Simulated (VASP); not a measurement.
# MgZn2O4 (P-1) in VASP: further runs

Runs on MgZn2O4. Level: PBEsol. Tasks: single point.

All numbers are computed with VASP 6.6.1; they aren't measurements. Logs are shortened: lines on timing, memory, paths and dates and some standing lists are left out, and cuts for length are marked.

### 1 The cell of the first run

The typed cell holds 7 atoms: a = 2.715 Å, b = 4.885 Å, c = 5.196 Å, α = 78.90°, β = 88.31°, γ = 71.61°.

### 2 Single point, PBEsol, collinear spin, ferromagnetic start (Mn replaced by Zn, lengths x 0.970, strained)

Input file INCAR:

```
SYSTEM = MgZn2O4
ALGO     = Normal         ! electronic algorithm
EDIFF    = 1E-7           ! SCF threshold, eV
ENCUT    = 520            ! plane-wave cutoff, eV
GGA      = PS             ! functional
ISIF     = 2              ! what is computed and relaxed
ISMEAR   = 0              ! smearing method
ISPIN    = 2              ! spin polarisation
LASPH    = .TRUE.         ! aspherical terms in the spheres
LCHARG   = .FALSE.        ! write CHGCAR
LORBIT   = 11             ! projections on sites
LREAL    = .FALSE.        ! projectors in reciprocal space
LWAVE    = .FALSE.        ! write WAVECAR
MAGMOM   = 0 0 0 1 1 1 1  ! initial moments
NBANDS   = 38             ! bands
NELM     = 150            ! most SCF steps
PREC     = Accurate       ! precision mode
SIGMA    = 0.1            ! smearing width, eV
```

Input file KPOINTS:

```
k-points
0
G
  8 4 4
  0 0 0
```

Input file POSCAR:

```
MgZn2O4
1.0
    2.7141499325      0.0562716383      0.0290361654
    1.4452324449      4.6665017535     -0.0211490765
    0.0772240672      1.0461454601      5.0891512558
Mg Zn O
1 2 4
Direct
    0.5000000000      0.5000000000      0.0000000000
    0.7308020297      0.0602634334      0.7245374704
    0.2691979703      0.9397365666      0.2754625296
    0.8502237923      0.7407438591      0.1395837714
    0.3117921898      0.8122726492      0.6987767341
    0.1497762077      0.2592561409      0.8604162286
    0.6882078102      0.1877273508      0.3012232659
```

Potentials or basis: VASP PAW PBE potentials, release 64 (Mg, Zn, O).

Launch:

```sh
$ cat potpaw_PBE.64/Mg/POTCAR potpaw_PBE.64/Zn/POTCAR potpaw_PBE.64/O/POTCAR > POTCAR
$ mpirun -np 1 vasp_std > vasp.out
```

OUTCAR:

```text
SYSTEM = MgZn2O4
   EDIFF = 1E-7
   ENCUT = 520
   GGA = PS
   ISIF = 2
   ISMEAR = 0
   ISPIN = 2
   LASPH = .TRUE.
   LORBIT = 11
   LREAL = .FALSE.
   NELM = 150
   PREC = Accurate

 ion  position               nearest neighbor table
   1  0.500  0.500  0.000-   5 1.92   7 1.92   6 1.97   4 1.97   6 1.99   4 1.99   3 2.71   2 2.71
                             2 2.99   3 2.99   2 3.07   3 3.07
   2  0.731  0.060  0.725-   5 1.68   6 1.78   5 1.93   6 1.94   7 2.16   4 2.37   1 2.71   3 2.78
                             3 2.92   1 2.99   1 3.07
   3  0.269  0.940  0.275-   7 1.68   4 1.78   7 1.93   4 1.94   5 2.16   6 2.37   1 2.71   2 2.78
                             2 2.92   1 2.99   1 3.07
   4  0.850  0.741  0.140-   3 1.78   3 1.94   1 1.97   1 1.99   2 2.37
   5  0.312  0.812  0.699-   2 1.68   1 1.92   2 1.93   3 2.16
   6  0.150  0.259  0.860-   2 1.78   2 1.94   1 1.97   1 1.99   3 2.37
   7  0.688  0.188  0.301-   3 1.68   1 1.92   3 1.93   2 2.16

  LATTYP: Found a triclinic cell.
 ALAT       =     6.2932592889
 B/A-ratio  =     0.4313962534
 C/A-ratio  =     0.8256671480
 COS(alpha) =     0.0295057354
 COS(beta)  =     0.1621390564
 COS(gamma) =     0.6763148015

  Lattice vectors:

 A1 = (  -4.1593823774,  -4.7227733918,  -0.0078870889)
 A2 = (  -2.7141499325,  -0.0562716383,  -0.0290361654)
 A3 = (  -0.0772240672,  -1.0461454601,  -5.0891512558)

Analysis of symmetry for initial positions (statically):
=====================================================================
 Subroutine PRICEL returns:
 Original cell was already a primitive cell.

 Routine SETGRP: Setting up the symmetry group for a
 triclinic supercell.

 Subroutine GETGRP returns: Found  2 space group operations
 (whereof  2 operations were pure point group operations)
 out of a pool of  2 trial point group operations.

The static configuration has the point symmetry S_2 .

Analysis of symmetry for dynamics (positions and initial velocities):
=====================================================================
 Subroutine PRICEL returns:
 Original cell was already a primitive cell.

 Routine SETGRP: Setting up the symmetry group for a
 triclinic supercell.

 Subroutine GETGRP returns: Found  2 space group operations
 (whereof  2 operations were pure point group operations)
 out of a pool of  2 trial point group operations.

The dynamic configuration has the point symmetry S_2 .

Analysis of structural, dynamic, and magnetic symmetry:
=====================================================================
 Subroutine PRICEL returns:
 Original cell was already a primitive cell.

 Routine SETGRP: Setting up the symmetry group for a
 triclinic supercell.

[... 158 lines left out ...]
  free energy    TOTEN  =       -32.56403817 eV

  energy without entropy =      -32.54950812  energy(sigma->0) =      -32.55677315

 E-fermi :   2.7978     XC(G=0): -11.9501

 val. band max:        2.7962465903   @ k =   0.3750   0.2500   0.2500
 cond. band min:       2.7979676441   @ k =   0.1250  -0.0000  -0.0000
 fundamental gap:      0.0017210538
 Fermi energy:         2.7978278548

 spin component 1

 k-point     1 :       0.0000    0.0000    0.0000
  band No.  band energies     occupation
      1     -17.2113      1.00000
      2     -15.7697      1.00000
      3     -14.9682      1.00000
      4     -14.7658      1.00000
      5      -5.5074      1.00000
      6      -5.0372      1.00000
[... 949 lines left out ...]
     36      17.0417      0.00000
     37      18.9246      0.00000

 [... further k-points ...]

 spin component 2

 k-point     1 :       0.0000    0.0000    0.0000
  band No.  band energies     occupation
      1     -16.8176      1.00000
      2     -15.3056      1.00000
      3     -14.5331      1.00000
      4     -14.3063      1.00000
      5      -5.2487      1.00000
      6      -4.8159      1.00000
[... 949 lines left out ...]
     36      17.2309      0.00000
     37      19.0963      0.00000

 [... further k-points ...]

 [bands above 37 left out]

------------------------ aborting loop because EDIFF is reached ----------------------------------------

  FORCE on cell =-STRESS in cart. coord.  units (eV):
  Direction    XX          YY          ZZ          XY          YZ          ZX
  --------------------------------------------------------------------------------------
  -------------------------------------------------------------------------------------
  Total       23.8687921     21.1031282     10.0616637     -8.4831378      3.4645382     -1.5620902
  in kB      596.2592239    527.1709928    251.3474402   -211.9147516     86.5466033    -39.0221135
  external PRESSURE =     458.2592190 kB  Pullay stress =       0.0000000 kB

 VOLUME and BASIS-vectors are now :
 -----------------------------------------------------------------------------
  energy-cutoff  :      520.00
  volume of cell :       64.14
      direct lattice vectors                 reciprocal lattice vectors
     2.714149932  0.056271638  0.029036165     0.370625498 -0.114702682  0.017954759
     1.445232445  4.666501754 -0.021149076    -0.003991463  0.215329123 -0.044203313
     0.077224067  1.046145460  5.089151256    -0.002131192  0.001549284  0.196210282

 POSITION                                       TOTAL-FORCE (eV/Angst)
 -----------------------------------------------------------------------------------
      2.07969      2.36139      0.00394        -0.000000      0.000000      0.000000
      2.12655      1.08031      3.70723        -2.074168      2.138212     -0.104848
      2.11005      4.68860      1.38981         2.074168     -2.138212      0.104848
      3.38896      3.65055      0.71938         1.109300     -1.705745      0.106702
      2.07414      4.53904      3.54805         3.009387     -3.537260     -2.223582
      0.84765      2.11837      4.37765        -1.109300      1.705745     -0.106702
      2.16247      1.22988      1.54898        -3.009387      3.537260      2.223582
 -----------------------------------------------------------------------------------
    total drift:                                0.000000      0.000000      0.000000

  FREE ENERGIE OF THE ION-ELECTRON SYSTEM (eV)
  ---------------------------------------------------
  free  energy   TOTEN  =       -32.5640381714 eV

  energy  without entropy=      -32.5495081245  energy(sigma->0) =      -32.55677315

 total charge

# of ion       s       p       d       tot
------------------------------------------
    1        0.179   0.237   0.118   0.534
    2        0.587   0.794   9.930  11.311
    3        0.587   0.794   9.930  11.311
    4        1.565   3.520   0.000   5.085
    5        1.576   3.500   0.000   5.076
    6        1.565   3.520   0.000   5.085
    7        1.576   3.500   0.000   5.076
--------------------------------------------------
tot          7.635  15.865  19.978  43.478

 magnetization (x)

# of ion       s       p       d       tot
------------------------------------------
    1       -0.001   0.007   0.005   0.012
    2       -0.004  -0.008   0.191   0.179
    3       -0.004  -0.008   0.191   0.179
    4        0.006   0.222   0.000   0.229
    5        0.005   0.284   0.000   0.290
    6        0.006   0.222   0.000   0.229
    7        0.005   0.284   0.000   0.290
--------------------------------------------------
tot          0.015   1.004   0.387   1.406
```

OSZICAR:

```text
N       E                     dE             d eps       ncg     rms          rms(c)
DAV:   1     0.512026445946E+03    0.51203E+03   -0.24055E+04 10674   0.179E+03
DAV:   2     0.274826556890E+02   -0.48454E+03   -0.44271E+03 10512   0.450E+02
DAV:   3    -0.367450201537E+02   -0.64228E+02   -0.61920E+02 11570   0.156E+02
DAV:   4    -0.385798410860E+02   -0.18348E+01   -0.18282E+01 11884   0.277E+01
DAV:   5    -0.385911814266E+02   -0.11340E-01   -0.11339E-01 11568   0.235E+00    0.295E+01
DAV:   6    -0.325288469222E+02    0.60623E+01   -0.18278E+01 15498   0.141E+02    0.243E+01
DAV:   7    -0.325724629815E+02   -0.43616E-01   -0.91119E+00 13548   0.457E+01    0.115E+01
DAV:   8    -0.325586229806E+02    0.13840E-01   -0.11893E+00 15050   0.149E+01    0.506E+00
DAV:   9    -0.325599497913E+02   -0.13268E-02   -0.21316E-01 13938   0.101E+01    0.161E+00
DAV:  10    -0.325638071563E+02   -0.38574E-02   -0.30125E-02 11924   0.162E+00    0.359E-01
DAV:  11    -0.325640147671E+02   -0.20761E-03   -0.28939E-03 11816   0.487E-01    0.133E-01
DAV:  12    -0.325639910781E+02    0.23689E-04   -0.59561E-04 13596   0.436E-01    0.667E-02
DAV:  13    -0.325640152351E+02   -0.24157E-04   -0.12537E-04 12122   0.117E-01    0.285E-02
DAV:  14    -0.325640315936E+02   -0.16359E-04   -0.23226E-05 12984   0.513E-02    0.101E-02
DAV:  15    -0.325640360832E+02   -0.44896E-05   -0.79789E-06 11530   0.350E-02    0.418E-03
DAV:  16    -0.325640379049E+02   -0.18217E-05   -0.28626E-06 11206   0.993E-03    0.268E-03
DAV:  17    -0.325640381344E+02   -0.22954E-06   -0.31610E-07 10038   0.588E-03    0.103E-03
DAV:  18    -0.325640381714E+02   -0.36962E-07   -0.91879E-08  8170   0.253E-03
   1 F= -.32564038E+02 E0= -.32556773E+02  d E =-.145300E-01  mag=     1.5415
```

stdout:

```text
POSCAR found type information on POSCAR MgZnO
 POSCAR found :  3 types and       7 ions
 scaLAPACK will be used
 -----------------------------------------------------------------------------
|                                                                             |
|                                                                             |
|     You enforced a specific xc type in the INCAR file but a different [...] |
|     I HOPE YOU KNOW WHAT YOU ARE DOING!                                     |
|                                                                             |
 -----------------------------------------------------------------------------

 LDA part: xc-table for (Slater+PW92), standard interpolation
 POSCAR, INCAR and KPOINTS ok, starting setup
 FFT: planning ... GRIDC
 FFT: planning ... GRID_SOFT
 FFT: planning ... GRID
 WAVECAR not read
 entering main loop
```

Run time: 4.8 min. Hardware: 1 thread of Intel Xeon Platinum 8488C (Sapphire Rapids), shared host; peak memory 0.36 GiB.

What came out:

```
Free energy                                           : -32.5640 eV
Pressure                                              : 45.8 GPa
Largest force                                         : 5.149 eV/Å
Net moment                                            : 1.54 μB per cell
Site moments                                          : Mg +0.01; Zn +0.18; O +0.23, +0.29 μB
Valence electrons inside the program's atomic spheres : Mg 0.53; Zn 11.31; O 5.08
```

Forces in eV/Å, atoms in the order of the input:
```
Mg   0.000  0.000  0.000
Zn  -2.074  2.138 -0.105
Zn   2.074 -2.138  0.105
O    1.109 -1.706  0.107
O    3.009 -3.537 -2.224
O   -1.109  1.706 -0.107
O   -3.009  3.537  2.224
```

Stress tensor (GPa, compression positive):
```
 59.63 -21.19  -3.90
-21.19  52.72   8.65
 -3.90   8.65  25.13
```

Levels at points of the mesh, in eV from the Fermi level:
Spin up:
```
           k point  band 24  band 25  band 26  band 27  band 28  band 29
(0.00, 0.00, 0.00)    -0.32    -0.10     0.25     4.79     7.68     9.83
(0.50, 0.00, 0.00)    -1.05    -0.37    -0.17     8.93     9.80    10.32
(0.00, 0.50, 0.00)    -0.71     0.06     0.44     6.62     6.74     9.20
(0.50, 0.50, 0.00)    -1.05    -0.55    -0.23     8.87     9.79    10.23
(0.00, 0.00, 0.50)    -0.98    -0.16     0.23     6.69     7.41     9.73
(0.50, 0.00, 0.50)    -0.81    -0.46    -0.07     7.74     8.93     9.34
(0.00, 0.50, 0.50)    -1.08     0.00     0.45     7.47     7.87     9.44
(0.50, 0.50, 0.50)    -0.87    -0.36    -0.25     8.02     8.71     9.52
```
Spin down:
```tsv
k point	band 20	band 21	band 22	band 23	band 24	band 25	band 26	band 27	band 28	band 29
(0.00, 0.00, 0.00)	-1.81	-1.12	-0.57	-0.46	0.13	0.46	0.79	4.98	7.81	9.98
(0.50, 0.00, 0.00)	-3.28	-1.95	-1.83	-1.06	-0.71	0.28	0.47	9.08	9.94	10.51
(0.00, 0.50, 0.00)	-1.74	-1.41	-0.79	-0.55	-0.34	0.62	1.00	6.79	7.00	9.35
(0.50, 0.50, 0.00)	-3.59	-2.08	-1.77	-1.15	-0.70	0.06	0.40	9.02	9.92	10.36
(0.00, 0.00, 0.50)	-1.77	-1.47	-1.43	-0.88	-0.51	0.37	0.80	6.93	7.62	9.86
(0.50, 0.00, 0.50)	-2.96	-2.28	-1.42	-0.72	-0.46	0.17	0.58	7.82	9.04	9.43
(0.00, 0.50, 0.50)	-1.84	-1.72	-1.43	-0.94	-0.70	0.54	1.02	7.72	8.14	9.59
(0.50, 0.50, 0.50)	-3.17	-2.16	-1.58	-0.99	-0.53	0.21	0.40	8.11	8.80	9.63
```

Caveat: the cell differs from its parent crystal (Mn replaced by Zn, lengths x 0.970, strained); the PAW data sets were made with another functional, which shifts forces and pressure a little.

### 3 Single point, PBEsol (Mn replaced by Zn, lengths x 0.970, strained)

Input file INCAR:

```
PREC = Accurate
ENCUT = 520
EDIFF = 1E-6
ISMEAR = 0
SIGMA = 0.1
LREAL = False
LASPH = True
NELM = 100
ALGO = Normal
ISIF = 2
LWAVE = False
LCHARG = False
GGA = PS
NBANDS = 34
```

Input file KPOINTS:

```
regular mesh
0
Gamma
  8 4 4
```

POSCAR is that of step 2.

Potentials or basis: VASP PAW PBE potentials, release 64 (Mg, Zn, O).

Launch:

```sh
$ cat potpaw_PBE.64/Mg/POTCAR potpaw_PBE.64/Zn/POTCAR potpaw_PBE.64/O/POTCAR > POTCAR
$ mpirun -np 1 vasp_std > vasp.out
```

Run time: 1.9 min. Hardware: 1 thread of Intel Xeon Platinum 8488C (Sapphire Rapids), shared host; peak memory 0.26 GiB.

The run converged. Its results:

```
Free energy            : -32.5392 eV
Pressure               : 45.4 GPa
Largest force          : 5.088 eV/Å
Band gap on the k mesh : zero (band 25 reaches 3.10 eV, above the bottom of band 26 at 2.45 eV)
```

Forces in eV/Å, atoms in the order of the input:
```
Mg   0.000  0.000  0.000
Zn  -2.064  2.014 -0.072
Zn   2.064 -2.014  0.072
O    1.071 -1.780  0.111
O    2.953 -3.444 -2.304
O   -1.071  1.780 -0.111
O   -2.953  3.444  2.304
```

Stress tensor (GPa, compression positive):
```
 58.65 -20.52  -3.68
-20.52  52.47   8.69
 -3.68   8.69  25.00
```

Levels at points of the mesh, in eV from the Fermi level:
```
           k point  band 22  band 23  band 24  band 25  band 26  band 27  band 28  band 29
(0.00, 0.00, 0.00)    -0.77    -0.71    -0.10     0.15     0.49     4.89     7.75     9.91
(0.50, 0.00, 0.00)    -1.98    -1.23    -0.90    -0.04     0.15     9.00     9.87    10.42
(0.00, 0.50, 0.00)    -0.97    -0.76    -0.53     0.31     0.69     6.71     6.88     9.27
(0.50, 0.50, 0.00)    -1.91    -1.33    -0.89    -0.23     0.08     8.94     9.85    10.31
(0.00, 0.00, 0.50)    -1.59    -1.15    -0.76     0.08     0.48     6.81     7.51     9.80
(0.50, 0.00, 0.50)    -1.59    -0.89    -0.65    -0.13     0.25     7.79     8.99     9.39
(0.00, 0.50, 0.50)    -1.71    -1.11    -0.90     0.25     0.71     7.60     8.01     9.50
(0.50, 0.50, 0.50)    -1.75    -1.17    -0.71    -0.08     0.08     8.07     8.76     9.57
```

Caveat: the cell differs from its parent crystal (Mn replaced by Zn, lengths x 0.970, strained); the PAW data sets were made with another functional, which shifts forces and pressure a little.

### 4 Single point, PBEsol (Mn replaced by Zn, lengths x 0.970, strained)

Input file INCAR:

```
PREC = Accurate ; ENCUT = 600
EDIFF = 1E-6 ; ISMEAR = 0
SIGMA = 0.1 ; LREAL = False
LASPH = True ; NELM = 120
ALGO = Normal ; ISIF = 2
LWAVE = False ; LCHARG = False
GGA = PS ; NBANDS = 38
GGA_COMPAT = False
```

Input file KPOINTS:

```
Automatic mesh
0
Gamma
  8 4 4
```

POSCAR is that of step 3.

Potentials or basis: VASP PAW PBE potentials, release 64 (Mg_sv, Zn, O).

Launch:

```sh
$ cat potpaw_PBE.64/Mg_sv/POTCAR potpaw_PBE.64/Zn/POTCAR potpaw_PBE.64/O/POTCAR > POTCAR
$ mpirun -np 1 vasp_std > vasp.out
```

Run time: 2.1 min. Hardware: 1 thread of Intel Xeon 6975P-C (Granite Rapids), shared host; peak memory 0.29 GiB.

The run converged. Its results:

| Item | Value |
| --- | --- |
| Free energy | -32.5045 eV |
| Pressure | 45.3 GPa |
| Largest force | 5.085 eV/Å |
| Band gap on the k mesh | zero (band 29 reaches 3.02 eV, above the bottom of band 30 at 2.37 eV) |

Forces on the atoms (eV/Å):
```
Mg   0.000  0.000  0.000
Zn  -2.066  2.014 -0.072
Zn   2.066 -2.014  0.072
O    1.070 -1.738  0.133
O    2.952 -3.426 -2.324
O   -1.070  1.738 -0.133
O   -2.952  3.426  2.324
```

Stress tensor (GPa, compression positive):
```
 58.50 -20.51  -3.67
-20.51  52.43   8.68
 -3.67   8.68  24.89
```

Levels at points of the mesh, in eV from the Fermi level:
```csv
k point,band 26,band 27,band 28,band 29,band 30,band 31,band 32,band 33
"(0.00, 0.00, 0.00)",-0.77,-0.71,-0.10,0.15,0.49,4.89,7.75,9.91
"(0.50, 0.00, 0.00)",-1.98,-1.23,-0.90,-0.03,0.15,9.00,9.87,10.42
"(0.00, 0.50, 0.00)",-0.97,-0.76,-0.53,0.31,0.69,6.71,6.87,9.27
"(0.50, 0.50, 0.00)",-1.91,-1.33,-0.89,-0.23,0.08,8.94,9.85,10.31
"(0.00, 0.00, 0.50)",-1.59,-1.15,-0.76,0.08,0.48,6.81,7.51,9.80
"(0.50, 0.00, 0.50)",-1.58,-0.89,-0.65,-0.13,0.25,7.79,9.00,9.39
"(0.00, 0.50, 0.50)",-1.70,-1.10,-0.91,0.24,0.71,7.60,8.01,9.50
"(0.50, 0.50, 0.50)",-1.75,-1.17,-0.71,-0.08,0.08,8.07,8.76,9.57
```

Caveat: the cell differs from its parent crystal (Mn replaced by Zn, lengths x 0.970, strained); the cutoff is under 1.25 times the usual one of these potentials, so pressure, stress and relaxed cells hold a basis-set (Pulay) error; the PAW data sets were made with another functional, which shifts forces and pressure a little.

### 5 Overview

```tsv
potentials or basis	spin	cutoff (eV)	second run	gap on the mesh (eV)	pressure (GPa)	largest force (eV/Å)
VASP PAW PBE potentials, release 64 (Mg, Zn, O)	collinear, ferromagnetic start	520	-	none	45.8	5.15
VASP PAW PBE potentials, release 64 (Mg, Zn, O)	off	520	-	none	45.4	5.09
VASP PAW PBE potentials, release 64 (Mg_sv, Zn, O)	off	600	valence_matched	none	45.3	5.08
```

Alike in all rows: task single point; level PBEsol; cell as given; k mesh 8 × 4 × 4; smearing gaussian 0.1 eV.

Caveats: the PAW data sets were made with another functional, which shifts forces and pressure a little; the cutoff is under 1.25 times the usual one of these potentials, so pressure, stress and relaxed cells hold a basis-set (Pulay) error (some runs).

Total energies depend on the potentials used, so only differences within one code and one set of settings carry meaning.

A closer look at the VASP input:

A setting needs another look in one of the VASP runs behind these results (MgZn2O4, PBEsol, 8×4×4 mesh, Mg_sv). ENCUT = 600 eV leaves little margin over the default cutoff (ENMAX) of the Mg_sv potential. An incomplete basis shows most in the stress, where it acts as a false pressure (Pulay stress), and so also in a relaxed cell. The usual choice for stresses is about 1.3 times the largest ENMAX.

The run was repeated with this line in the INCAR, and nothing else changed:

```
ENCUT = 650
```

|  | first run | second run |
| --- | --- | --- |
| pressure (GPa) | 45.27 | 45.09 |
| largest force on an atom (eV/Å) | 5.085 | 5.083 |

Here the values hardly move, which could only be known by checking.

Both runs used VASP 6.6.1, the later one in a build with local bug fixes that don't change this comparison. The second took 201 s on one core of an Intel Xeon Platinum 8259CL, on a shared host.
